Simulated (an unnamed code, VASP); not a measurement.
# TiSe2 in two plane-wave programs, part 2 of 2

Wanted: the spread between two codes on one cell, functional and k mesh. The cell is taken from a series of runs on this material, whose earlier steps may have relaxed, scaled, displaced or heated it; both programs get it as it stands.

VASP 6.6.1 and the unnamed code.

So far: The starting structure; the unnamed code: zone-centre phonons, PBEsol.

**3. VASP: zone-centre phonons, PBEsol**

Level of this step: PBEsol, no spin polarisation; plane waves and PAW (Ti_sv, Se) (VASP).

The same cell, functional, mesh and smearing now go to VASP, with its own data sets.

Lines of VASP's logs that name or quote its potential files are left out.

INCAR

```
SYSTEM = TiSe2
PREC = Accurate
ENCUT = 500
EDIFF = 1E-08
NELM = 120
ISMEAR = 1
SIGMA = 0.2
LREAL = .FALSE.
ALGO = Normal
GGA = PS
NBANDS = 18
LASPH = .TRUE.
LORBIT = 11
LWAVE = .FALSE.
LCHARG = .FALSE.
ISIF = 2
LDIPOL = .TRUE.
IDIPOL = 3
DIPOL = 0.5 0.5 0.334
LVHAR = .TRUE.
IBRION = 8
GGA_COMPAT = .FALSE.
NELMDL = -8
KPAR = 2
```

POSCAR

```
TiSe2
1.0
    3.4660201140      0.0000000000      0.0000000000
   -1.7330100570      3.0016614687      0.0000000000
    0.0000000000      0.0000000000     29.9272000000
Ti Se
1 2
Direct
    0.0000000000      0.0000000000      0.3341441899
    0.3333333333      0.6666666667      0.3859768077
    0.6666666667      0.3333333333      0.2823115721
```

KPOINTS

```
Automatic mesh
0
Gamma
15 15 1
0 0 0
```

The projector-augmented-wave data sets are Ti_sv and Se (PBE family, release 64).

Command:

```console
> mpirun -np 2 vasp_std
```

Numbers of over 12 decimals in the logs are rounded to 6 here.

Output:

```text
[banner, memory and clock lines left out]
running    2 mpi-ranks, on    1 nodes
 distrk:  each k-point on    1 cores,    2 groups
 distr:  one band on    1 cores,    1 groups

 POSCAR found type information on POSCAR TiSe
 POSCAR found :  2 types and       3 ions
|                                                                             |
|               ----> ADVICE to this user running VASP <----                  |
|                                                                             |
|     You enforced a specific xc type in the INCAR file but a different       |
|     [... a line on the potential file left out ...]
|     I HOPE YOU KNOW WHAT YOU ARE DOING!                                     |
|                                                                             |

 LDA part: xc-table for (Slater+PW92), standard interpolation
 POSCAR, INCAR and KPOINTS ok, starting setup
 FFT: planning ... GRIDC
 FFT: planning ... GRID_SOFT
 FFT: planning ... GRID
 WAVECAR not read
 entering main loop
       N       E                     dE             d eps       ncg     rms          rms(c)
DAV:   1     0.167451431091E+03    0.16745E+03   -0.10362E+04  1204   0.971E+02
DAV:   2     0.205373167415E+01   -0.16540E+03   -0.16197E+03  1318   0.233E+02
DAV:   3    -0.212645206602E+02   -0.23318E+02   -0.23150E+02  1704   0.825E+01
DAV:   4    -0.223119394206E+02   -0.10474E+01   -0.10452E+01  1360   0.168E+01
DAV:   5    -0.223958543777E+02   -0.83915E-01   -0.83894E-01  1518   0.360E+00
DAV:   6    -0.223965467245E+02   -0.69235E-03   -0.69231E-03  1420   0.433E-01
DAV:   7    -0.223965680872E+02   -0.21363E-04   -0.21363E-04  1472   0.634E-02
DAV:   8    -0.223965682826E+02   -0.19541E-06   -0.19479E-06  1430   0.703E-03    0.127E+01
DAV:   9    -0.207997353658E+02    0.15968E+01   -0.30604E+01  1154   0.437E+01    0.105E+01
DAV:  10    -0.198972758906E+02    0.90246E+00   -0.24069E+01  1276   0.348E+01    0.565E+00
DAV:  11    -0.194010013467E+02    0.49627E+00   -0.36254E+00  1062   0.153E+01    0.153E+00
DAV:  12    -0.193814241522E+02    0.19577E-01   -0.14480E-01  1102   0.309E+00    0.762E-01
DAV:  13    -0.193753989884E+02    0.60252E-02   -0.23211E-02  1206   0.109E+00    0.299E-01
DAV:  14    -0.193741469158E+02    0.12521E-02   -0.24301E-03  1296   0.392E-01    0.100E-01
[...]
DAV:  24    -0.193748388263E+02   -0.13009E-04   -0.76250E-07  1132   0.449E-03    0.714E-04
DAV:  25    -0.193748438484E+02   -0.50221E-05   -0.19051E-07  1228   0.183E-03    0.479E-04
DAV:  26    -0.193748458172E+02   -0.19688E-05   -0.38267E-08  1132   0.861E-04    0.362E-04
DAV:  27    -0.193748470388E+02   -0.12216E-05   -0.28992E-08  1010   0.110E-03    0.248E-04
DAV:  28    -0.193748471806E+02   -0.14184E-06   -0.77226E-10   912   0.331E-04    0.138E-04
DAV:  29    -0.193748473117E+02   -0.13109E-06   -0.65711E-10   740   0.215E-04    0.393E-05
DAV:  30    -0.193748473286E+02   -0.16884E-07    0.87059E-10   714   0.932E-05    0.282E-05
DAV:  31    -0.193748473350E+02   -0.63801E-08    0.94647E-10   596   0.535E-05
   1 F= -.19374847E+02 E0= -.19375449E+02  d E =0.180527E-02
 Linear response reoptimize wavefunctions to high precision
DAV:   1    -0.193748473352E+02   -0.20100E-09    0.99667E-10   758   0.234E-05
DAV:   2    -0.193748473352E+02   -0.38199E-10    0.10011E-09   644   0.758E-06
DAV:   3    -0.193748473352E+02    0.12733E-10    0.99919E-10   638   0.419E-06
 Linear response DOF=           4
 Linear response progress:
  Degree of freedom:   1/  4
       N       E                     dE             d eps       ncg     rms          rms(c)
RMM:   1    -0.715503063364E+00   -0.71550E+00    0.13078E+01  2322   0.132E+02
RMM:   2    -0.685662117188E+00    0.29841E-01   -0.33210E-01  3962   0.463E+00    0.231E-01
RMM:   3    -0.683007403563E+00    0.26547E-02   -0.24198E-02  4545   0.103E+00    0.118E-01
[... 14 lines left out ...]
RMM:  18    -0.685019579133E+00    0.44155E-07   -0.38396E-06  6176   0.137E-03    0.541E-05
RMM:  19    -0.685019874083E+00   -0.29495E-06   -0.34748E-06  5295   0.128E-03    0.457E-05
RMM:  20    -0.685019908594E+00   -0.34511E-07   -0.32469E-06  5820   0.118E-03    0.472E-05
 first order change of Fermi-energy  -0.39621E-03
 force on displaced ion       1 direction 1 :  -2.834   0.000   0.000
 Linear response progress:
  Degree of freedom:   2/  4
       N       E                     dE             d eps       ncg     rms          rms(c)
RMM:   1    -0.763527268610E+00   -0.76353E+00    0.21439E+01   980   0.135E+02
RMM:   2    -0.774970165211E+00   -0.11443E-01   -0.30327E-01  1683   0.383E+00    0.443E-01
RMM:   3    -0.751100516185E+00    0.23870E-01   -0.68648E-02  1857   0.131E+00    0.315E-01
[... 3 lines left out ...]
RMM:   7    -0.747097982498E+00   -0.61675E-03   -0.20333E-04  2045   0.644E-02    0.944E-03
RMM:   8    -0.747116648042E+00   -0.18666E-04   -0.10316E-04  2261   0.355E-02    0.563E-03
RMM:   9    -0.747161756165E+00   -0.45108E-04   -0.50138E-05  2175   0.229E-02    0.457E-03
RMM:  10    -0.747393442100E+00   -0.23169E-03   -0.48059E-05  2005   0.219E-02    0.210E-03
RMM:  11    -0.747424622750E+00   -0.31181E-04   -0.29894E-05  2099   0.136E-02    0.125E-03
RMM:  12    -0.747455213458E+00   -0.30591E-04   -0.23021E-05  2153   0.112E-02    0.622E-04
RMM:  13    -0.747460316982E+00   -0.51035E-05   -0.16927E-05  2332   0.767E-03    0.573E-04
RMM:  14    -0.747469133838E+00   -0.88169E-05   -0.10123E-05  2157   0.669E-03    0.222E-04
[...]
RMM:  24    -0.747452679102E+00   -0.49680E-07   -0.29162E-06  2537   0.132E-03    0.409E-05
RMM:  25    -0.747452745449E+00   -0.66346E-07   -0.16054E-06  2332   0.120E-03    0.552E-05
RMM:  26    -0.747452791373E+00   -0.45924E-07   -0.92849E-07  2116   0.111E-03    0.851E-05
RMM:  27    -0.747452825539E+00   -0.34166E-07   -0.17984E-06  2204   0.101E-03    0.887E-05
RMM:  28    -0.747452858358E+00   -0.32819E-07   -0.14853E-06  2155   0.934E-04    0.118E-04
RMM:  29    -0.747452879220E+00   -0.20862E-07   -0.26719E-06  2083   0.853E-04    0.117E-04
RMM:  30    -0.747452894175E+00   -0.14955E-07   -0.14023E-06  2354   0.781E-04    0.126E-04
RMM:  31    -0.747452905190E+00   -0.11015E-07   -0.10545E-06  2324   0.722E-04    0.133E-04
 first order change of Fermi-energy   0.26141E+00
 force on displaced ion       1 direction 3 :  -0.000   0.000 -32.674
 Linear response progress:
  Degree of freedom:   3/  4
       N       E                     dE             d eps       ncg     rms          rms(c)
RMM:   1    -0.799129278419E-01   -0.79913E-01   -0.10493E-02  9996   0.149E+00
RMM:   2    -0.747678515068E-01    0.51451E-02   -0.51270E-03  7893   0.392E-01    0.757E-02
RMM:   3    -0.750984128699E-01   -0.33056E-03   -0.13307E-03  9385   0.145E-01    0.441E-02
RMM:   4    -0.755146824290E-01   -0.41627E-03   -0.33187E-04  9366   0.828E-02    0.847E-03
RMM:   5    -0.755001517536E-01    0.14531E-04   -0.10175E-04 10164   0.374E-02    0.516E-03
RMM:   6    -0.755029577037E-01   -0.28060E-05   -0.19833E-05 10050   0.167E-02    0.253E-03
RMM:   7    -0.755084808848E-01   -0.55232E-05   -0.41500E-06  9918   0.885E-03    0.229E-03
RMM:   8    -0.755113977754E-01   -0.29169E-05   -0.22555E-06  9794   0.500E-03    0.934E-04
RMM:   9    -0.755133269322E-01   -0.19292E-05    0.16682E-06 10720   0.262E-03    0.269E-04
RMM:  10    -0.755137239165E-01   -0.39698E-06    0.35828E-07 10837   0.129E-03    0.145E-04
RMM:  11    -0.755140878341E-01   -0.36392E-06    0.31362E-07 10952   0.715E-04    0.383E-05
RMM:  12    -0.755140652576E-01    0.22577E-07    0.83449E-09 11012   0.411E-04    0.204E-05
RMM:  13    -0.755140396878E-01    0.25570E-07   -0.56095E-08 10926   0.256E-04    0.831E-06
RMM:  14    -0.755140418420E-01   -0.21543E-08   -0.51368E-08 11002   0.172E-04    0.734E-06
 first order change of Fermi-energy   0.39523E-03
 force on displaced ion       2 direction 1 :  -3.438  -0.000   0.002
 Linear response progress:
  Degree of freedom:   4/  4
       N       E                     dE             d eps       ncg     rms          rms(c)
RMM:   1    -0.156813739346E+00   -0.15681E+00   -0.14686E-01  2091   0.261E+00
RMM:   2    -0.121462023414E+00    0.35352E-01   -0.25134E-02  1940   0.667E-01    0.218E-01
RMM:   3    -0.117279370779E+00    0.41827E-02   -0.12852E-02  1933   0.453E-01    0.169E-01
RMM:   4    -0.116145248789E+00    0.11341E-02   -0.15722E-03  1882   0.256E-01    0.644E-02
RMM:   5    -0.116204792319E+00   -0.59544E-04   -0.64060E-04  2002   0.156E-01    0.639E-02
RMM:   6    -0.116356069014E+00   -0.15128E-03   -0.28790E-04  2079   0.102E-01    0.167E-02
RMM:   7    -0.116486479824E+00   -0.13041E-03   -0.10104E-04  2412   0.479E-02    0.105E-02
RMM:   8    -0.116559850129E+00   -0.73370E-04   -0.30567E-05  2312   0.263E-02    0.382E-03
RMM:   9    -0.116598118183E+00   -0.38268E-04   -0.86228E-06  2429   0.118E-02    0.189E-03
RMM:  10    -0.116636520067E+00   -0.38402E-04   -0.76223E-06  2277   0.674E-03    0.736E-04
RMM:  11    -0.116644295213E+00   -0.77751E-05   -0.57781E-06  2380   0.355E-03    0.579E-04
RMM:  12    -0.116667551095E+00   -0.23256E-04   -0.19251E-06  2179   0.286E-03    0.464E-04
RMM:  13    -0.116667915034E+00   -0.36394E-06   -0.35662E-06  2301   0.166E-03    0.163E-04
RMM:  14    -0.116670616631E+00   -0.27016E-05   -0.21178E-06  2216   0.120E-03    0.119E-04
[...]
RMM:  22    -0.116665693265E+00   -0.43531E-07   -0.35750E-07  2470   0.108E-04    0.229E-06
RMM:  23    -0.116665747265E+00   -0.54000E-07    0.34121E-07  2443   0.103E-04    0.712E-07
RMM:  24    -0.116665770260E+00   -0.22995E-07   -0.22715E-07  2371   0.991E-05    0.813E-07
RMM:  25    -0.116665828558E+00   -0.58299E-07    0.53312E-07  2266   0.977E-05    0.833E-07
RMM:  26    -0.116665852504E+00   -0.23946E-07    0.41779E-08  2145   0.967E-05    0.553E-07
RMM:  27    -0.116665860177E+00   -0.76727E-08    0.36798E-07  1931   0.961E-05    0.451E-07
RMM:  28    -0.116665863020E+00   -0.28432E-08    0.97308E-07  1784   0.960E-05    0.178E-07
RMM:  29    -0.116665864259E+00   -0.12390E-08   -0.15826E-08  1656   0.956E-05    0.208E-07
 first order change of Fermi-energy   0.91615E-01
 force on displaced ion       2 direction 3 :  -0.000   0.000  -3.817
 Linear response finished
```

From OUTCAR (step 3):

```text
ion  position               nearest neighbor table
   1  0.000  0.000  0.334-   2 2.53   3 2.53   2 2.53   3 2.53   2 2.53   3 2.53
   2  0.333  0.667  0.386-   1 2.53   1 2.53   1 2.53
   3  0.667  0.333  0.282-   1 2.53   1 2.53   1 2.53

  LATTYP: Found a hexagonal cell.
 ALAT       =     3.4660201140
 C/A-ratio  =     8.6344565281

 Subroutine GETGRP returns: Found 12 space group operations
 (whereof  6 operations were pure point group operations)

The static configuration has the point symmetry C_3v.
 The point group associated with its full space group is D_3d.

 Found     27 irreducible k-points:

   k-points           NKPTS =     27   k-points in BZ     NKDIM =     27   number of bands    NBANDS=     18

   dimension x,y,z NGX =    28 NGY =   28 NGZ =  224
   dimension x,y,z NGXF=    56 NGYF=   56 NGZF=  448

   ENCUT  =  500.0 eV  36.75 Ry    6.06 a.u.   6.32  6.32 54.56*2*pi/ulx,y,z

   NELECT =      24.0000    total number of electrons

 k-points in reciprocal lattice and weights: Automatic mesh
   0.00000000  0.00000000  0.00000000       0.004
   0.06666667  0.00000000  0.00000000       0.027
   0.13333333 -0.00000000  0.00000000       0.027
   0.20000000 -0.00000000  0.00000000       0.027
   0.26666667 -0.00000000  0.00000000       0.027
   0.33333333 -0.00000000  0.00000000       0.027
   0.40000000  0.00000000  0.00000000       0.027
   0.46666667 -0.00000000  0.00000000       0.027
   0.06666667  0.06666667  0.00000000       0.027
[...]
0.33333333  0.26666667  0.00000000       0.053
   0.33333333  0.33333333  0.00000000       0.009

 dipolmoment           0.000000      0.000000     -0.000000 electrons x Angstroem

 average (electrostatic) potential at core
       1 -84.5481       2 -61.0122       3 -61.0122

  Total        0.0598152      0.0598152      0.0745038      0.0000000      0.0000000      0.0000000
  in kB        0.3077962      0.3077962      0.3833807      0.0000000      0.0000000      0.0000000
  external PRESSURE =       0.3329910 kB  Pullay stress =       0.0000000 kB

  energy-cutoff  :      500.00
  volume of cell :      311.36
      direct lattice vectors                 reciprocal lattice vectors
     3.466020114  0.000000000  0.000000000     0.288515348  0.166574414  0.000000000
    -1.733010057  3.001661469  0.000000000     0.000000000  0.333148828  0.000000000
     0.000000000  0.000000000 29.927200000     0.000000000  0.000000000  0.033414419

 POSITION                                       TOTAL-FORCE (eV/Angst)
 -----------------------------------------------------------------------------------
      0.00000      0.00000     10.00000         0.000000      0.000000      0.000000
     -0.00000      2.00111     11.55121        -0.000000      0.000000      0.027904
      1.73301      1.00055      8.44879         0.000000     -0.000000     -0.027904
 -----------------------------------------------------------------------------------
    total drift:                                0.000000      0.000000      0.000018

 Eigenvectors and eigenvalues of the dynamical matrix
 ----------------------------------------------------

   1 f  =   13.190039 THz    82.875459 2PiTHz  439.972341 cm-1    54.549593 meV
             X         Y         Z           dx          dy          dz
      0.000000  0.000000 10.000000     0.000000   -0.000000    0.981047
     -0.000000  2.001108 11.551205     0.000000   -0.000000   -0.137017
      1.733010  1.000554  8.448795    -0.000000    0.000000   -0.137017

   2 f  =    5.837836 THz    36.680203 2PiTHz  194.729237 cm-1    24.143338 meV
             X         Y         Z           dx          dy          dz
      0.000000  0.000000 10.000000     0.000000   -0.000000   -0.000000
     -0.000000  2.001108 11.551205     0.000000   -0.000000   -0.707107
      1.733010  1.000554  8.448795    -0.000000    0.000000    0.707107

   3 f  =    4.330181 THz    27.207329 2PiTHz  144.439285 cm-1    17.908181 meV
             X         Y         Z           dx          dy          dz
      0.000000  0.000000 10.000000    -0.878276   -0.000004    0.000000
     -0.000000  2.001108 11.551205     0.338106    0.000002   -0.000000
      1.733010  1.000554  8.448795     0.338106    0.000002    0.000000

   4 f  =    4.330181 THz    27.207329 2PiTHz  144.439285 cm-1    17.908181 meV
             X         Y         Z           dx          dy          dz
      0.000000  0.000000 10.000000     0.000004   -0.878276    0.000000
     -0.000000  2.001108 11.551205    -0.000002    0.338106    0.000000
      1.733010  1.000554  8.448795    -0.000002    0.338106   -0.000000

   5 f  =    4.122395 THz    25.901772 2PiTHz  137.508299 cm-1    17.048849 meV
             X         Y         Z           dx          dy          dz
      0.000000  0.000000 10.000000    -0.000000    0.000000   -0.000000
     -0.000000  2.001108 11.551205     0.707107   -0.000002    0.000000
      1.733010  1.000554  8.448795    -0.707107    0.000002   -0.000000

   6 f  =    4.122395 THz    25.901772 2PiTHz  137.508299 cm-1    17.048849 meV
             X         Y         Z           dx          dy          dz
      0.000000  0.000000 10.000000     0.000000    0.000000   -0.000000
     -0.000000  2.001108 11.551205     0.000002    0.707107   -0.000000
      1.733010  1.000554  8.448795    -0.000002   -0.707107    0.000000

   7 f/i=    0.020670 THz     0.129871 2PiTHz    0.689466 cm-1     0.085483 meV
             X         Y         Z           dx          dy          dz
      0.000000  0.000000 10.000000    -0.046865    0.475852    0.000000
     -0.000000  2.001108 11.551205    -0.060869    0.618045    0.000000
      1.733010  1.000554  8.448795    -0.060869    0.618045   -0.000000

   8 f/i=    0.020670 THz     0.129871 2PiTHz    0.689466 cm-1     0.085483 meV
             X         Y         Z           dx          dy          dz
      0.000000  0.000000 10.000000    -0.475852   -0.046865   -0.000000
     -0.000000  2.001108 11.551205    -0.618045   -0.060869    0.000000
      1.733010  1.000554  8.448795    -0.618045   -0.060869   -0.000000

   9 f/i=    4.200720 THz    26.393901 2PiTHz  140.120931 cm-1    17.372773 meV
             X         Y         Z           dx          dy          dz
      0.000000  0.000000 10.000000     0.000000   -0.000000   -0.193771
     -0.000000  2.001108 11.551205     0.000000   -0.000000   -0.693705
      1.733010  1.000554  8.448795     0.000000   -0.000000   -0.693705

 ELASTIC MODULI CONTR FROM IONIC RELAXATION (kBar)
 Direction    XX          YY          ZZ          XY          YZ          ZX
 --------------------------------------------------------------------------------
 XX         -95.7474    -70.3998   -158.7704      0.0000     42.1837     -0.0000
 YY         -70.3998    -95.7474   -158.7704     -0.0000    -42.1837      0.0000
 ZZ        -158.7704   -158.7704   -303.4422      0.0000      0.0000     -0.0000
 XY           0.0000     -0.0000      0.0000    -12.6738     -0.0000     38.3412
 YZ          42.1837    -42.1837      0.0000     -0.0000   -140.4050      0.0000
 ZX          -0.0000      0.0000     -0.0000     38.3412      0.0000   -115.9914
 --------------------------------------------------------------------------------

 vacuum level on the upper side and lower side of the slab         2.078         2.078
```

This run has no spin polarisation, so a moment on Ti, if there is one, isn't seen. Energies printed during the response cycles are not total energies of the cell. The PAW data sets were made with PBE, which is usual practice but a small mismatch for other functionals.

**4. Differences**

Known differences besides the potentials themselves: the unnamed code cuts the interaction across the vacuum, VASP repeats the sheet with a dipole correction (LDIPOL); the data sets hold 44 valence electrons in the unnamed code (on its PAW soft_1 files) and 24 in VASP; the cutoff is 420 eV in the unnamed code and 500 eV in VASP; the unnamed code makes its cores anew for this functional, VASP keeps those of its PBE data sets. Total energies have different zeros and are not compared.

The two programs side by side:

| quantity | unnamed code | VASP | difference |
| --- | --- | --- | --- |
| frequency 1 of the sorted lists (cm⁻¹) | 0.0 | -140.1 | +140.1 |

That frequency is where the two lists differ most. Here are all the zone-centre modes by rising frequency (cm⁻¹; imaginary ones negative). Three are rigid translations and should lie at zero:

| program | modes |
| --- | --- |
| unnamed code | 0.0, 0.0, 0.0, 136.9, 136.9, 141.6, 141.6, 194.6, 308.4 |
| VASP | -140.1, -0.7, -0.7, 137.5, 137.5, 144.4, 144.4, 194.7, 440.0 |

Not compared: the zone-centre modes one by one (VASP has an acoustic mode far from zero). Where the cell holds vacuum, a pressure given here is an average over it and none of the material.

**5. Summary of results**

```
difference in frequency 1 of the sorted lists (zone-centre phonons, PBEsol) : 140 cm⁻¹
```

What this shows: The difference in frequency 1 of the sorted lists is 140 cm⁻¹ (zone-centre phonons, PBEsol). The data sets hold unlike numbers of valence electrons (44 in the unnamed code and 24 in VASP), so part of the differences may come from the potentials. What causes the difference of the zone-centre phonons, PBEsol pair stays open here. How closely two codes agree says nothing of how well the functional describes the real material.

**Rerun: the dipole correction in a response run**

The input of VASP's phonon run in step 3 combines linear response (IBRION = 8) with the dipole correction (LDIPOL). VASP doesn't warn of that, but in this version the combination can spoil the modes that move atoms along the normal. The modes show it: a free slab can be moved in any direction at no cost, so three of them must be zero, yet only two lie within 10 cm⁻¹ of zero.

The rerun leaves the dipole correction out. Changes to INCAR:

```diff
-LDIPOL = .TRUE.
-IDIPOL = 3
-DIPOL = 0.5 0.5 0.334
-LVHAR = .TRUE.
-KPAR = 2
+KPAR = 8
```

KPAR shares the k points among the ranks. Before and after:

| run | LDIPOL |
| --- | --- |
| first run | on |
| rerun | off |
| finite displacements | on |

The modes in cm⁻¹, with imaginary ones negative and each column sorted, so that a row need not be the same vibration throughout:

| no. | first run | rerun | finite displacements | unnamed code, unchanged |
| --- | --- | --- | --- | --- |
| 1 | -140.1 | -0.4 | -0.2 | 0.0 |
| 2 | -0.7 | -0.4 | -0.2 | 0.0 |
| 3 | -0.7 | 0.0 | -0.1 | 0.0 |
| 4 | 137.5 | 137.5 | 137.4 | 136.9 |
| 5 | 137.5 | 137.5 | 137.4 | 136.9 |
| 6 | 144.4 | 143.9 | 143.8 | 141.6 |
| 7 | 144.4 | 143.9 | 143.8 | 141.6 |
| 8 | 194.7 | 194.6 | 194.7 | 194.6 |
| 9 | 440.0 | 309.3 | 309.3 | 308.4 |

Finite displacements (IBRION = 6) are an independent check, and do work with the dipole correction. Row by row, the rerun and that check differ by at most 0.2 cm⁻¹. The first run was on 2 MPI ranks of Intel Xeon Platinum 8488C (Sapphire Rapids), shared host. The new runs used another build of VASP 6.6.1, on 8 MPI ranks of AMD EPYC (Zen 4) in a virtual machine, shared host.

Row by row, the first run and the rerun differ most at no. 1 (-140.1 against -0.4 cm⁻¹) and no. 9 (440.0 against 309.3 cm⁻¹). Row by row, the rerun and the unnamed code differ by at most 2.4 cm⁻¹. The new values replace the first ones. The other numbers above are still those of the first settings.

[Lines on the potential files, build, host, timing and source positions are cut from VASP's logs without a mark.]

[Logs are printed without paths, hosts, clocks, repeated set-up lines and the standing remarks that a program may print on its own settings, such as how far it seeks lower states.]

[Hosts, paths, dates, database ids (printed as entryN), source tags and the programs' standing remarks are cut or masked in the printed files.]

[VASP runs that did not converge can be left out without a line of their own.]
